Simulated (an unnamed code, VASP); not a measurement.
# One calculation of HfZrS3, two programs

```
CELL_PARAMETERS angstrom
4.73251 0.00000 0.00000
0.00000 4.73251 0.00000
0.00000 0.00000 4.73251
ATOMIC_POSITIONS crystal
Zr 0.50000 0.50000 0.50000
Hf 0.00000 0.00000 0.00000
S 0.00000 0.50000 0.50000
S 0.50000 0.50000 0.00000
S 0.50000 0.00000 0.50000
```

Change from the starting cell: species swapped into the NdBRh3 type (Pm-3m, No. 221).

Alike in both runs: task relaxation of cell and atoms; functional PBE; k mesh 4 × 4 × 4; occupations gaussian, width 0.1 eV; no spin polarisation.

|  | VASP | unnamed code |
| --- | --- | --- |
| version | VASP 6.6.1 | unnamed code |
| potentials or method | VASP PAW PBE potentials, release 64 (Zr_sv, Hf_pv, S), cutoff 600 eV | scalar-relativistic, plane waves, PAW |
| valence electrons in the cell | 40 | 56 |

The unnamed code gave:

```
gap on the k mesh at the Fermi level, each at its own relaxed structure (eV) : none
relaxed volume (Å³/atom)                                                     : 23.03
relaxed cell length with the largest relative difference (Å)                 : 4.865
```

Question: Which values does VASP return?

Answer: gap on the k mesh at the Fermi level, each at its own relaxed structure (eV): none; relaxed volume (Å³/atom): 23.00; relaxed cell length with the largest relative difference (Å): 4.863.

A gap of «none» marks a metal or a gap that the smearing closes. VASP's potentials hold 40 valence electrons a cell and the unnamed code's 56, so a difference there can come from the potentials and not from the codes.

Spin-orbit coupling is off throughout. Noted on VASP's run: too few bands were computed for a metal, which may touch its energy and stress.

Time and hardware:

- unnamed code: 12 s of wall time on 1 thread of an Arm Neoverse V1, started by `dft run input.yaml --threads 1 --pin off --max-ram 2560MiB --backend cpu --events-out ev --progress --plain --runs-dir out`.

Each time is that of a single run on a shared host, so it is rough. The unnamed code's time covers its whole relaxation, of 4 steps. The unnamed code was a development build.

A closer look at the VASP input:

There is a warning in the output of the VASP run above:

```
Your highest band is occupied at some k-points! Unless you are
performing a calculation for an insulator or semiconductor, without
unoccupied bands, you have included TOO FEW BANDS!! Please increase
the parameter NBANDS in file INCAR to ensure that the highest band
is unoccupied at all k-points. It is always recommended to include
a few unoccupied bands to accelerate the convergence of
molecular-dynamics runs (even for insulators or semiconductors),
since the presence of unoccupied bands improves wavefunction
prediction and helps to suppress 'band-crossings'.
```

With 24 bands the highest one wasn't always empty. A run without an empty band can't tell whether further states should be occupied, and if they should, its results are off.

So the calculation was run again with this line in the INCAR, and nothing else changed:

```
NBANDS = 34
```

The warning no longer appears.

|  | first run | second run |
| --- | --- | --- |
| energy per atom, σ → 0 (eV) | -6.5073 | -6.5104 |
| relaxed volume per atom (Å³) | 23.00 | 22.98 |
| relaxed length of the first cell vector (Å) | 4.863 | 4.861 |

With the change the energy per atom falls by 0.0031 eV. As far as this setting goes, the second run's values are the better ones. The other settings and the input cell are as before, and weren't tested.

Both runs used VASP 6.6.1, the later one in a build with local bug fixes that don't change this comparison.
